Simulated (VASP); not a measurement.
## SiC: dielectric tensor with r2SCAN

Crystal: SiC.

```
Si C
1.0
     2.95234    0.00000    0.00000
    -1.47617    2.55680    0.00000
     0.00000    0.00000    4.84618
Si C
2 2
Direct
  0.33333 0.66667 0.99968
  0.66667 0.33333 0.49968
  0.33333 0.66667 0.37532
  0.66667 0.33333 0.87532
```

This cell differs from its parent crystal: strain -4.0%.

- Program: VASP 6.6.1
- Task: dielectric tensor
- Functional: r2SCAN
- Potentials or basis: VASP PAW PBE potentials, release 64 (Si, C)
- Cutoff: 520 eV
- k mesh: 9 × 9 × 4
- Occupations: gaussian, width 0.01 eV
- Spin: no spin polarisation
- Dipole correction: no
- Further INCAR settings: ALGO = Normal; EDIFF = 1e-08

* Band gap on the k mesh: 2.46 eV (least direct gap 4.82 eV)
* Electronic dielectric tensor (diagonal): 6.19, 6.19, 6.53
* Born charges (mean of the diagonal): Si +2.81; C -2.81 e

Levels at points of the mesh, in eV from the valence-band top:
| k point | band 4 | band 5 | band 6 | band 7 | band 8 | band 9 | band 10 | band 11 | band 12 |
| --- | --- | --- | --- | --- | --- | --- | --- | --- | --- |
| (0.00, 0.00, 0.00) | -1.44 | -1.44 | -0.12 | 0.00 | 0.00 | 6.53 | 8.02 | 8.02 | 8.12 |
| (0.00, 0.00, 0.50) | -4.88 | -0.77 | -0.77 | -0.77 | -0.77 | 7.65 | 7.65 | 8.64 | 8.64 |

Electronic dielectric tensor:
```
6.19 0.00 0.00
0.00 6.19 0.00
0.00 0.00 6.53
```

Born effective charge tensors (e):
atom 1, Si
```
2.75 0.00 0.00
0.00 2.75 0.00
0.00 0.00 2.95
```
atom 2, Si
```
2.75 0.00 0.00
0.00 2.75 0.00
0.00 0.00 2.95
```
atom 3, C
```
-2.75  0.00  0.00
 0.00 -2.75  0.00
 0.00  0.00 -2.95
```
atom 4, C
```
-2.75  0.00  0.00
 0.00 -2.75  0.00
 0.00  0.00 -2.95
```

Dipole moments of the cell (e·Å, modulo the quantum; the electronic one includes what the last applied field induces): ionic 0.000, 0.000, 14.539; electronic 0.000, 0.000, -0.108

It took 45 min on 1 thread of Intel Xeon 8259CL, with other jobs on the host, peak memory 0.4 GiB.

Caveat: the cell differs from its parent crystal (strain -4.0%). A k mesh can miss the band edges.

Checking the settings:

The output of the VASP run above holds a warning:

```
One or more components of EFIELD_PEAD are too large for comfort. In
all probability, you are too near to the onset of Zener tunneling.
Possible SOLUTIONS:
) Choose a smaller electric field.
) Use a less dense grid of k-points.
```

The finite field is too strong for this gap and k mesh. Near the onset of Zener tunnelling the polarised state is no longer stable, and the response needn't be linear. A weaker field also needs a tight EDIFF, as the signal shrinks with it.

The run was repeated with this line in the INCAR, and nothing else changed:

```
EFIELD_PEAD = 0.002 0.002 0.002
```

The warning no longer appears.

|  | first run | second run |
| --- | --- | --- |
| electronic dielectric constant, mean of the diagonal | 6.30 | 6.48 |
| largest Born charge in size, mean of the diagonal (e) | 2.81 | 2.89 |

With the change the largest Born charge rises by 0.08 e and the dielectric constant rises by 0.18 (2.9 %). The weaker field's signal is nearer the noise of the electronic convergence, so the difference is a guide to the uncertainty rather than a correction.

Both runs used VASP 6.6.1, the later one in a build with local bug fixes that don't change this comparison. The second took 11 min on one core of an Intel Xeon 6975P-C, on a shared host.

The run was started with:

```sh
cat potpaw_PBE.64/Si/POTCAR potpaw_PBE.64/C/POTCAR > POTCAR
mpirun -np 1 vasp_std > vasp.out
```
